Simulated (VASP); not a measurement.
A run of VASP 6.6.1 is set up as follows.

The input INCAR:

```
ALGO = Normal ; EDIFF = 1E-7
EDIFFG = -0.025 ; ENCUT = 600
GGA = PE ; IBRION = 2
ISIF = 3 ; ISMEAR = 0
LASPH = True ; LCHARG = False
LREAL = False ; LWAVE = False
NELM = 80 ; NSW = 90
PREC = Accurate ; SIGMA = 0.1
```

File KPOINTS:

```
k-points
0
Gamma
  6 6 6
```

Contents of POSCAR:

```
Sb8H
1.0
    6.2334859272      0.0000000000      0.0000000000
    0.0000000000      6.2334859272      0.0000000000
    0.0000000000      0.0000000000      6.2334859272
Sb H
8 1
Direct
   -0.0011957599     -0.0011957599     -0.0011957599
   -0.0011957599     -0.0011957599      0.5011957599
   -0.0011957599      0.5011957599     -0.0011957599
   -0.0011957599      0.5011957599      0.5011957599
    0.5011957599     -0.0011957599     -0.0011957599
    0.5011957599     -0.0011957599      0.5011957599
    0.5011957599      0.5011957599     -0.0011957599
    0.5011957599      0.5011957599      0.5011957599
    0.2500000000      0.2500000000      0.2500000000
```

Potentials or basis: VASP PAW PBE potentials, release 64 (Sb, H).

The run is started by

```bash
$ cat potpaw_PBE.64/Sb/POTCAR potpaw_PBE.64/H/POTCAR > POTCAR
$ mpirun -np 1 vasp_std > vasp.out
```

Question: Estimate the space group after relaxing (to 0.1 Å).

Answer: Pm-3m (No. 221).

Question: Predict the relaxed volume.

Answer: 26.72 Å³/atom.

Question: What does it give for the relaxed cell?

Answer: a = 6.219 Å, b = 6.219 Å, c = 6.219 Å, α = 90.00°, β = 90.00°, γ = 90.00°.

Forces on the atoms (eV/Å):
```
Sb   0.013  0.013  0.013
Sb   0.013  0.013 -0.013
Sb   0.013 -0.013  0.013
Sb   0.013 -0.013 -0.013
Sb  -0.013  0.013  0.013
Sb  -0.013  0.013 -0.013
Sb  -0.013 -0.013  0.013
Sb  -0.013 -0.013 -0.013
H    0.000  0.000  0.000
```

Caveat: the highest band isn't always empty, so the run may have too few bands.

Run time: the PBE cell relaxation behind this (9 atoms in its input) needed 3.1 min of wall time on one MPI rank of AMD EPYC 9R45 (Zen 5). The host was shared with other jobs, which can slow a run.

Refining the calculation:

There is a warning in the output of the VASP run above:

```
Your highest band is occupied at some k-points! Unless you are
performing a calculation for an insulator or semiconductor, without
unoccupied bands, you have included TOO FEW BANDS!! Please increase
the parameter NBANDS in file INCAR to ensure that the highest band
is unoccupied at all k-points. It is always recommended to include
a few unoccupied bands to accelerate the convergence of
molecular-dynamics runs (even for insulators or semiconductors),
since the presence of unoccupied bands improves wavefunction
prediction and helps to suppress 'band-crossings'.
```

With 25 bands the highest one wasn't always empty. A run without an empty band can't tell whether further states should be occupied, and if they should, its results are off.

The run was repeated with this line in the INCAR, and nothing else changed:

```
NBANDS = 35
```

The warning no longer appears.

|  | first run | second run |
| --- | --- | --- |
| relaxed volume per atom (Å³) | 26.72 | 26.73 |
| relaxed length of the first cell vector (Å) | 6.219 | 6.219 |

Here the values hardly move, which could only be known by checking.

Both runs used VASP 6.6.1, the later one in a build with local bug fixes. The second took 8.4 min on one core of an Intel Xeon Platinum 8375C, on a shared host.
